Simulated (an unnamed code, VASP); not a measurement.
# HfTe2: VASP beside the unnamed code, part 2 of 2

Aim: how closely do two programs agree when they are given the same cell, functional and k mesh? The cell is taken from a series of runs on this material, whose earlier steps may have relaxed, scaled, displaced or heated it; both programs get it as it stands.

VASP 6.6.1 and the unnamed code.

So far: Set-up; the unnamed code: zone-centre phonons, PBEsol.

## Step 3: VASP: zone-centre phonons, PBEsol

Level of this step: PBEsol; plane waves and PAW (Hf_pv, Te) (VASP).

The same cell, functional, mesh and smearing now go to VASP, with its own data sets.

Lines of VASP's logs that name or quote its potential files are left out.

File INCAR:

```
SYSTEM = HfTe2
PREC = Accurate
ENCUT = 500
EDIFF = 1E-08
NELM = 120
ISMEAR = 1
SIGMA = 0.2
LREAL = .FALSE.
ALGO = Normal
GGA = PS
NBANDS = 17
LASPH = .TRUE.
LORBIT = 11
LWAVE = .FALSE.
LCHARG = .FALSE.
ISIF = 2
LDIPOL = .TRUE.
IDIPOL = 3
DIPOL = 0.5 0.5 0.329
LVHAR = .TRUE.
IBRION = 8
GGA_COMPAT = .FALSE.
NELMDL = -8
KPAR = 2
```

File POSCAR:

```
HfTe2
1.0
    3.8802843735      0.0000000000      0.0000000000
   -1.9401421868      3.4276333382      0.0000000000
    0.0000000000      0.0000000000     30.4240000000
Hf Te
1 2
Direct
    0.0000000000      0.0000000000      0.3286878780
    0.3314655837      0.6629311674      0.3866295276
    0.6685344163      0.3370688326      0.2707462284
```

File KPOINTS:

```
Automatic mesh
0
Gamma
12 12 1
0 0 0
```

PAW data sets: Hf_pv and Te (PBE family, release 64).

The run is started by

```console
$ mpirun -np 2 vasp_std
```

Numbers of over 12 decimals in the logs are rounded to 6 here.

Log:

```text
[banner, memory and clock lines left out]
running    2 mpi-ranks, on    1 nodes
 distrk:  each k-point on    1 cores,    2 groups
 distr:  one band on    1 cores,    1 groups

 POSCAR found type information on POSCAR HfTe
 POSCAR found :  2 types and       3 ions
|                                                                             |
|               ----> ADVICE to this user running VASP <----                  |
|                                                                             |
|     You enforced a specific xc type in the INCAR file but a different       |
|     [... a line on the potential file left out ...]
|     I HOPE YOU KNOW WHAT YOU ARE DOING!                                     |
|                                                                             |

 LDA part: xc-table for (Slater+PW92), standard interpolation
 POSCAR, INCAR and KPOINTS ok, starting setup
 FFT: planning ... GRIDC
 FFT: planning ... GRID_SOFT
 FFT: planning ... GRID
 WAVECAR not read
 entering main loop
       N       E                     dE             d eps       ncg     rms          rms(c)
DAV:   1     0.921334838846E+02    0.92133E+02   -0.84075E+03  1830   0.856E+02
DAV:   2    -0.112334132325E+02   -0.10337E+03   -0.10119E+03  1942   0.148E+02
DAV:   3    -0.205740703428E+02   -0.93407E+01   -0.93009E+01  2140   0.440E+01
[... 8 lines left out ...]
DAV:  12    -0.198593141763E+02    0.23033E-02   -0.28659E-02  2108   0.848E-01    0.775E-01
DAV:  13    -0.198588227512E+02    0.49143E-03   -0.50177E-03  1984   0.349E-01    0.288E-01
DAV:  14    -0.198588400190E+02   -0.17268E-04   -0.44835E-04  1931   0.106E-01    0.138E-01
[...]
DAV:  23    -0.198595191720E+02   -0.65416E-05   -0.12760E-07  1798   0.820E-04    0.605E-04
DAV:  24    -0.198595244007E+02   -0.52288E-05   -0.16894E-07  1722   0.819E-04    0.338E-04
DAV:  25    -0.198595269432E+02   -0.25425E-05   -0.49631E-08  1770   0.553E-04    0.287E-04
DAV:  26    -0.198595275141E+02   -0.57089E-06   -0.67809E-09  1687   0.198E-04    0.373E-04
DAV:  27    -0.198595278682E+02   -0.35414E-06   -0.26230E-09  1408   0.161E-04    0.688E-05
DAV:  28    -0.198595278971E+02   -0.28896E-07    0.52380E-10  1672   0.460E-05    0.650E-05
DAV:  29    -0.198595279270E+02   -0.29826E-07    0.53786E-10  1316   0.347E-05    0.356E-05
DAV:  30    -0.198595279327E+02   -0.57892E-08    0.65539E-10  1277   0.144E-05
   1 F= -.19859528E+02 E0= -.19858394E+02  d E =-.340290E-02
 Linear response reoptimize wavefunctions to high precision
DAV:   1    -0.198595279362E+02   -0.34267E-08    0.67286E-10  1350   0.108E-05
DAV:   2    -0.198595279362E+02   -0.31832E-10    0.67939E-10  1007   0.395E-06
 Linear response DOF=           6
 Linear response progress:
  Degree of freedom:   1/  6
       N       E                     dE             d eps       ncg     rms          rms(c)
RMM:   1    -0.215322218416E+00   -0.21532E+00    0.47937E+00  1591   0.132E+01
RMM:   2    -0.224357574421E+00   -0.90354E-02   -0.40026E-02  2253   0.127E+00    0.435E-01
RMM:   3    -0.223968865181E+00    0.38871E-03   -0.22651E-03  3112   0.231E-01    0.129E-01
RMM:   4    -0.223669319736E+00    0.29955E-03   -0.20364E-04  3182   0.693E-02    0.112E-01
RMM:   5    -0.223330919024E+00    0.33840E-03   -0.45499E-05  2947   0.421E-02    0.996E-03
RMM:   6    -0.223297278766E+00    0.33640E-04   -0.52000E-06  3406   0.128E-02    0.244E-03
RMM:   7    -0.223304500683E+00   -0.72219E-05   -0.67278E-07  3121   0.427E-03    0.393E-03
[...]
RMM:   9    -0.223303319929E+00    0.57330E-06    0.94775E-07  3370   0.569E-04    0.510E-04
RMM:  10    -0.223303097631E+00    0.22230E-06    0.48187E-07  3505   0.235E-04    0.360E-04
RMM:  11    -0.223303059580E+00    0.38051E-07    0.31451E-07  3561   0.111E-04    0.139E-04
RMM:  12    -0.223302973559E+00    0.86021E-07    0.24486E-07  3459   0.681E-05    0.284E-05
RMM:  13    -0.223302964434E+00    0.91255E-08    0.13351E-07  3346   0.443E-05    0.164E-05
RMM:  14    -0.223302955240E+00    0.91935E-08    0.89310E-08  3369   0.286E-05    0.141E-05
 first order change of Fermi-energy   0.15175E-02
 force on displaced ion       1 direction 1 :  -3.621   0.000   0.000
 Linear response progress:
  Degree of freedom:   2/  6
       N       E                     dE             d eps       ncg     rms          rms(c)
RMM:   1    -0.215983928449E+00   -0.21598E+00    0.47784E+00  1583   0.132E+01
RMM:   2    -0.224941163159E+00   -0.89572E-02   -0.40001E-02  2240   0.126E+00    0.432E-01
RMM:   3    -0.224563874764E+00    0.37729E-03   -0.22708E-03  3118   0.232E-01    0.135E-01
RMM:   4    -0.224270973626E+00    0.29290E-03   -0.19703E-04  3172   0.693E-02    0.113E-01
[...]
RMM:  10    -0.257242382433E+00    0.17460E-05    0.38564E-06  3430   0.278E-03    0.700E-03
RMM:  11    -0.257260354276E+00   -0.17972E-04   -0.35354E-07  2732   0.337E-03    0.284E-03
RMM:  12    -0.257282725158E+00   -0.22371E-04    0.44692E-07  2854   0.270E-03    0.202E-03
RMM:  13    -0.257291254467E+00   -0.85293E-05    0.53489E-07  3129   0.193E-03    0.127E-03
RMM:  14    -0.257291711679E+00   -0.45721E-06    0.31551E-07  2972   0.103E-03    0.897E-04
RMM:  15    -0.257289935222E+00    0.17765E-05    0.45871E-07  3013   0.842E-04    0.329E-04
RMM:  16    -0.257288134041E+00    0.18012E-05    0.42226E-07  3270   0.363E-04    0.201E-04
RMM:  17    -0.257285897067E+00    0.22370E-05    0.48813E-08  3042   0.368E-04    0.987E-05
RMM:  18    -0.257284798610E+00    0.10985E-05    0.32539E-08  3274   0.145E-04    0.796E-05
RMM:  19    -0.257284342788E+00    0.45582E-06   -0.29144E-08  3122   0.862E-05    0.116E-04
RMM:  20    -0.257284060048E+00    0.28274E-06    0.41725E-09  3247   0.541E-05    0.321E-05
RMM:  21    -0.257284053162E+00    0.68851E-08    0.30282E-08  3293   0.331E-05    0.200E-05
 first order change of Fermi-energy   0.59290E-01
 force on displaced ion       1 direction 3 :  -0.000   0.280 -14.729
 Linear response progress:
  Degree of freedom:   4/  6
       N       E                     dE             d eps       ncg     rms          rms(c)
RMM:   1    -0.428086526670E-01   -0.42809E-01    0.46606E-02  6154   0.102E+00
RMM:   2    -0.435235022685E-01   -0.71485E-03   -0.22911E-03  4775   0.248E-01    0.277E-01
RMM:   3    -0.436257294626E-01   -0.10223E-03   -0.28088E-04  4465   0.904E-02    0.173E-01
[... 3 lines left out ...]
RMM:   7    -0.437902270866E-01    0.71926E-06   -0.81202E-08  4959   0.155E-03    0.205E-03
RMM:   8    -0.437888463780E-01    0.13807E-05    0.56030E-09  4707   0.554E-04    0.601E-04
RMM:   9    -0.437891936823E-01   -0.34730E-06    0.15557E-10  4912   0.202E-04    0.322E-04
RMM:  10    -0.437892242482E-01   -0.30566E-07    0.28852E-10  4896   0.794E-05    0.751E-05
RMM:  11    -0.437892061345E-01    0.18114E-07    0.62641E-09  4989   0.291E-05    0.271E-05
RMM:  12    -0.437891786354E-01    0.27499E-07    0.20483E-09  4669   0.154E-05    0.319E-06
RMM:  13    -0.437891764973E-01    0.21381E-08   -0.45000E-10  5015   0.943E-06    0.124E-06
 first order change of Fermi-energy  -0.77737E-03
 force on displaced ion       2 direction 1 :  -3.307   0.003  -0.000
 Linear response progress:
  Degree of freedom:   5/  6
       N       E                     dE             d eps       ncg     rms          rms(c)
RMM:   1    -0.432511568827E-01   -0.43251E-01    0.48128E-02  3569   0.103E+00
RMM:   2    -0.439700160570E-01   -0.71886E-03   -0.23679E-03  2751   0.250E-01    0.282E-01
RMM:   3    -0.440678909132E-01   -0.97875E-04   -0.28508E-04  2559   0.919E-02    0.177E-01
RMM:   4    -0.442648583548E-01   -0.19697E-03   -0.92216E-05  2553   0.531E-02    0.127E-02
RMM:   5    -0.442522122960E-01    0.12646E-04   -0.56692E-06  2725   0.136E-02    0.705E-03
RMM:   6    -0.442387349822E-01    0.13477E-04   -0.95265E-07  2680   0.545E-03    0.289E-03
RMM:   7    -0.442375273023E-01    0.12077E-05   -0.83007E-08  2869   0.152E-03    0.214E-03
RMM:   8    -0.442364029787E-01    0.11243E-05   -0.11968E-08  2822   0.562E-04    0.597E-04
RMM:   9    -0.442365332371E-01   -0.13026E-06    0.12481E-08  2852   0.183E-04    0.192E-04
RMM:  10    -0.442367013899E-01   -0.16815E-06    0.12002E-09  2796   0.881E-05    0.357E-05
RMM:  11    -0.442366691023E-01    0.32288E-07    0.34668E-08  2872   0.277E-05    0.207E-05
RMM:  12    -0.442366449504E-01    0.24152E-07    0.14469E-08  2731   0.135E-05    0.380E-06
RMM:  13    -0.442366423743E-01    0.25761E-08    0.79143E-09  2634   0.936E-06    0.504E-06
 first order change of Fermi-energy   0.28923E-01
 force on displaced ion       2 direction 2 :   0.000  -3.355   0.137
 Linear response progress:
  Degree of freedom:   6/  6
       N       E                     dE             d eps       ncg     rms          rms(c)
RMM:   1    -0.981226187329E-01   -0.98123E-01    0.13183E-02  3695   0.152E+00
RMM:   2    -0.746518485474E-01    0.23471E-01   -0.11587E-02  2940   0.503E-01    0.494E-01
RMM:   3    -0.717190587411E-01    0.29328E-02   -0.87446E-03  2700   0.313E-01    0.245E-01
[... 8 lines left out ...]
RMM:  12    -0.717669668756E-01   -0.10989E-05   -0.85031E-08  2692   0.638E-04    0.193E-04
RMM:  13    -0.717683219098E-01   -0.13550E-05   -0.15666E-07  2774   0.709E-04    0.118E-04
RMM:  14    -0.717679020307E-01    0.41988E-06   -0.64510E-08  2843   0.363E-04    0.656E-05
[...]
RMM:  18    -0.717652941098E-01    0.18997E-06    0.48288E-08  2781   0.335E-05    0.741E-06
RMM:  19    -0.717651885259E-01    0.10558E-06    0.22160E-08  2613   0.217E-05    0.606E-06
RMM:  20    -0.717652171171E-01   -0.28591E-07    0.96916E-09  2634   0.124E-05    0.238E-06
RMM:  21    -0.717652561854E-01   -0.39068E-07    0.12120E-08  2515   0.923E-06    0.205E-06
RMM:  22    -0.717653232579E-01   -0.67072E-07    0.10820E-08  2474   0.773E-06    0.592E-07
RMM:  23    -0.717653813864E-01   -0.58128E-07    0.10869E-08  2250   0.676E-06    0.665E-07
RMM:  24    -0.717654150133E-01   -0.33627E-07    0.12194E-08  2188   0.636E-06    0.433E-07
RMM:  25    -0.717654167023E-01   -0.16890E-08    0.11523E-08  1897   0.601E-06    0.165E-07
 first order change of Fermi-energy   0.16708E+00
 force on displaced ion       2 direction 3 :  -0.000   0.151  -7.009
 Linear response finished
```

Parts of OUTCAR (step 3):

```text
ion  position               nearest neighbor table
   1  0.000  0.000  0.329-   3 2.86   2 2.86   3 2.86   2 2.86   3 2.88   2 2.88
   2  0.331  0.663  0.387-   1 2.86   1 2.86   1 2.88
   3  0.669  0.337  0.271-   1 2.86   1 2.86   1 2.88

  LATTYP: Found a base centered orthorhombic cell.
 ALAT       =     3.8802843735
 B/A-ratio  =     1.7666918237
 C/A-ratio  =     7.8406624545

 Subroutine GETGRP returns: Found  4 space group operations
 (whereof  2 operations were pure point group operations)

The static configuration has the point symmetry C_1h.
 The point group associated with its full space group is C_2h.

 Found     43 irreducible k-points:

   k-points           NKPTS =     43   k-points in BZ     NKDIM =     43   number of bands    NBANDS=     17

   dimension x,y,z NGX =    28 NGY =   30 NGZ =  224
   dimension x,y,z NGXF=    56 NGYF=   60 NGZF=  448

   ENCUT  =  500.0 eV  36.75 Ry    6.06 a.u.   7.07  7.18 55.47*2*pi/ulx,y,z

   NELECT =      22.0000    total number of electrons

 k-points in reciprocal lattice and weights: Automatic mesh
   0.00000000  0.00000000  0.00000000       0.007
   0.08333333  0.00000000  0.00000000       0.028
   0.16666667  0.00000000  0.00000000       0.028
   0.25000000  0.00000000  0.00000000       0.028
   0.33333333 -0.00000000  0.00000000       0.028
   0.41666667  0.00000000  0.00000000       0.028
   0.50000000  0.00000000  0.00000000       0.014
   0.00000000  0.08333333  0.00000000       0.014
   0.08333333  0.08333333  0.00000000       0.028
[...]
0.16666667  0.41666667  0.00000000       0.014
   0.00000000  0.50000000  0.00000000       0.007

 dipolmoment           0.000000      0.000000      0.000000 electrons x Angstroem

 average (electrostatic) potential at core
       1 -45.4952       2 -96.2687       3 -96.2687

  Total       -0.1613710     -0.7726810     -0.0519848      0.0000000     -0.0011582      0.0000000
  in kB       -0.6389426     -3.0594025     -0.2058319      0.0000000     -0.0045858      0.0000000
  external PRESSURE =      -1.3013923 kB  Pullay stress =       0.0000000 kB

  energy-cutoff  :      500.00
  volume of cell :      404.65
      direct lattice vectors                 reciprocal lattice vectors
     3.880284373  0.000000000  0.000000000     0.257713070  0.145873246  0.000000000
    -1.940142187  3.427633338  0.000000000     0.000000000  0.291746491  0.000000000
     0.000000000  0.000000000 30.424000000     0.000000000  0.000000000  0.032868788

 POSITION                                       TOTAL-FORCE (eV/Angst)
 -----------------------------------------------------------------------------------
      0.00000      0.00000     10.00000         0.000000      0.000000     -0.000000
     -0.00000      2.27228     11.76282         0.000000     -0.000019     -0.012758
      1.94014      1.15535      8.23718        -0.000000      0.000019      0.012758
 -----------------------------------------------------------------------------------
    total drift:                                0.000000     -0.000001      0.000012

 Eigenvectors and eigenvalues of the dynamical matrix
 ----------------------------------------------------

   1 f  =    5.450939 THz    34.249258 2PiTHz  181.823744 cm-1    22.543261 meV
             X         Y         Z           dx          dy          dz
      0.000000  0.000000 10.000000    -0.000000    0.024838   -0.825557
     -0.000000  2.272285 11.762817     0.000000   -0.014390    0.398387
      1.940142  1.155348  8.237183     0.000000   -0.014390    0.398387

   2 f  =    4.197665 THz    26.374704 2PiTHz  140.019017 cm-1    17.360138 meV
             X         Y         Z           dx          dy          dz
      0.000000  0.000000 10.000000    -0.000000    0.000000    0.000000
     -0.000000  2.272285 11.762817     0.000000   -0.022751    0.706741
      1.940142  1.155348  8.237183    -0.000000    0.022751   -0.706741

   3 f  =    3.036126 THz    19.076544 2PiTHz  101.274274 cm-1    12.556404 meV
             X         Y         Z           dx          dy          dz
      0.000000  0.000000 10.000000     0.000000    0.000000    0.000000
     -0.000000  2.272285 11.762817    -0.707107    0.000000    0.000000
      1.940142  1.155348  8.237183     0.707107   -0.000000   -0.000000

   4 f  =    3.026774 THz    19.017781 2PiTHz  100.962309 cm-1    12.517725 meV
             X         Y         Z           dx          dy          dz
      0.000000  0.000000 10.000000     0.000000    0.000000    0.000000
     -0.000000  2.272285 11.762817    -0.000000   -0.706741   -0.022751
      1.940142  1.155348  8.237183     0.000000    0.706741    0.022751

   5 f  =    2.985406 THz    18.757860 2PiTHz   99.582428 cm-1    12.346642 meV
             X         Y         Z           dx          dy          dz
      0.000000  0.000000 10.000000     0.000000   -0.766126   -0.031544
     -0.000000  2.272285 11.762817    -0.000000    0.453839    0.007591
      1.940142  1.155348  8.237183    -0.000000    0.453839    0.007591

   6 f  =    2.899683 THz    18.219244 2PiTHz   96.723006 cm-1    11.992119 meV
             X         Y         Z           dx          dy          dz
      0.000000  0.000000 10.000000     0.767891    0.000000    0.000000
     -0.000000  2.272285 11.762817    -0.452958   -0.000000   -0.000000
      1.940142  1.155348  8.237183    -0.452958   -0.000000   -0.000000

   7 f/i=    0.002412 THz     0.015153 2PiTHz    0.080443 cm-1     0.009974 meV
             X         Y         Z           dx          dy          dz
      0.000000  0.000000 10.000000    -0.000000   -0.642145   -0.002328
     -0.000000  2.272285 11.762817    -0.000000   -0.542050   -0.001973
      1.940142  1.155348  8.237183    -0.000000   -0.542050   -0.001973

   8 f/i=    0.003591 THz     0.022562 2PiTHz    0.119776 cm-1     0.014850 meV
             X         Y         Z           dx          dy          dz
      0.000000  0.000000 10.000000     0.640580   -0.000000   -0.000000
     -0.000000  2.272285 11.762817     0.542981   -0.000000   -0.000000
      1.940142  1.155348  8.237183     0.542981   -0.000000   -0.000000

   9 f/i=    0.534898 THz     3.360866 2PiTHz   17.842292 cm-1     2.212161 meV
             X         Y         Z           dx          dy          dz
      0.000000  0.000000 10.000000    -0.000000    0.009153   -0.563432
     -0.000000  2.272285 11.762817    -0.000000   -0.002085   -0.584146
      1.940142  1.155348  8.237183    -0.000000   -0.002085   -0.584146

 ELASTIC MODULI CONTR FROM IONIC RELAXATION (kBar)
 Direction    XX          YY          ZZ          XY          YZ          ZX
 --------------------------------------------------------------------------------
 XX         -78.8879    -49.8764   -118.9909      0.0000     46.1778     -0.0000
 YY         -49.8764    -81.4148   -122.8818      0.0000    -40.3210      0.0000
 ZZ        -118.9909   -122.8818   -225.0003      0.0000      3.2441     -0.0000
 XY           0.0000      0.0000      0.0000    -19.4820      0.0000     45.4114
 YZ          46.1778    -40.3210      3.2441      0.0000   -123.9130      0.0000
 ZX          -0.0000      0.0000     -0.0000     45.4114      0.0000   -105.8514
 --------------------------------------------------------------------------------

 vacuum level on the upper side and lower side of the slab         2.258         2.258
```

Energies printed during the response cycles are not total energies of the cell. Harder data sets than Hf_pv exist (the GW ones), and pressures, volumes and forces can shift noticeably with them. The PAW data sets were made with PBE, which is usual practice but a small mismatch for other functionals.

## Step 4: Side by side

Known differences besides the potentials themselves: the unnamed code cuts the interaction across the vacuum, VASP repeats the sheet with a dipole correction (LDIPOL); the data sets hold 58 valence electrons in the unnamed code (on its PAW soft_1 files) and 22 in VASP; the cutoff is 420 eV in the unnamed code and 500 eV in VASP; the unnamed code makes its cores anew for this functional, VASP keeps those of its PBE data sets. Total energies have different zeros and are not compared.

Compared:

```csv
quantity,unnamed code,VASP,difference
frequency 1 of the sorted lists (cm⁻¹),0.0,-17.8,+17.8
```

That frequency is where the two lists differ most. Here are all the zone-centre modes by rising frequency (cm⁻¹; imaginary ones negative). Three are rigid translations and should lie at zero:

| program | modes |
| --- | --- |
| unnamed code | 0.0, 0.0, 0.0, 97.3, 100.0, 101.2, 101.4, 139.9, 179.5 |
| VASP | -17.8, -0.1, -0.1, 96.7, 99.6, 101.0, 101.3, 140.0, 181.8 |

Not compared: the zone-centre modes one by one (VASP has an acoustic mode far from zero). Where the cell holds vacuum, a pressure given here is an average over it and none of the material.

## Step 5: What came out

| Item | Value |
| --- | --- |
| difference in frequency 1 of the sorted lists (zone-centre phonons, PBEsol) | 18 cm⁻¹ |

In words: The difference in frequency 1 of the sorted lists is 18 cm⁻¹ (zone-centre phonons, PBEsol). The data sets hold unlike numbers of valence electrons (58 in the unnamed code and 22 in VASP), so part of the differences may come from the potentials. What causes the difference of the zone-centre phonons, PBEsol pair stays open here. How closely two codes agree says nothing of how well the functional describes the real material.

## Correction: the dipole correction in a response run

The input of VASP's phonon run in step 3 combines linear response (IBRION = 8) with the dipole correction (LDIPOL). VASP doesn't warn of that, but in this version the combination can spoil the modes that move atoms along the normal. The modes show it: a free slab can be moved in any direction at no cost, so three of them must be zero, yet only two lie within 10 cm⁻¹ of zero.

The rerun leaves the dipole correction out. Changes to INCAR:

```diff
-LDIPOL = .TRUE.
-IDIPOL = 3
-DIPOL = 0.5 0.5 0.329
-LVHAR = .TRUE.
-KPAR = 2
+KPAR = 8
```

KPAR shares the k points among the ranks. The runs of the test:

| run | LDIPOL |
| --- | --- |
| first run | on |
| rerun | off |
| finite displacements | on |

The modes in cm⁻¹, with imaginary ones negative and each column sorted, so that a row need not be the same vibration throughout:

| no. | first run | rerun | finite displacements | unnamed code, unchanged |
| --- | --- | --- | --- | --- |
| 1 | -17.8 | -0.1 | -0.1 | 0.0 |
| 2 | -0.1 | -0.1 | -0.1 | 0.0 |
| 3 | -0.1 | 0.0 | 0.0 | 0.0 |
| 4 | 96.7 | 96.7 | 96.7 | 97.3 |
| 5 | 99.6 | 99.6 | 99.4 | 100.0 |
| 6 | 101.0 | 101.0 | 101.1 | 101.2 |
| 7 | 101.3 | 101.3 | 101.2 | 101.4 |
| 8 | 140.0 | 140.0 | 140.0 | 139.9 |
| 9 | 181.8 | 179.2 | 179.3 | 179.5 |

Finite displacements (IBRION = 6) are an independent check, and do work with the dipole correction. Row by row, the rerun and that check differ by at most 0.2 cm⁻¹. The first run was on 2 MPI ranks of Intel Xeon Platinum 8375C at 2.90GHz (Ice Lake), shared host. The new runs used another build of VASP 6.6.1, on 8 MPI ranks of AMD EPYC (Zen 3) in a virtual machine, shared host.

Row by row, the first run and the rerun differ most at no. 1 (-17.8 against -0.1 cm⁻¹). Row by row, the rerun and the unnamed code differ by at most 0.6 cm⁻¹. The new values replace the first ones. The other numbers above are still those of the first settings.

[Lines on the potential files, build, host, timing and source positions are cut from VASP's logs without a mark.]

[Logs are printed without paths, hosts, clocks, repeated set-up lines and the standing remarks that a program may print on its own settings, such as how far it seeks lower states.]

[Hosts, paths, dates, database ids (printed as entryN), source tags and the programs' standing remarks are cut or masked in the printed files.]

[VASP runs that did not converge can be left out without a line of their own.]
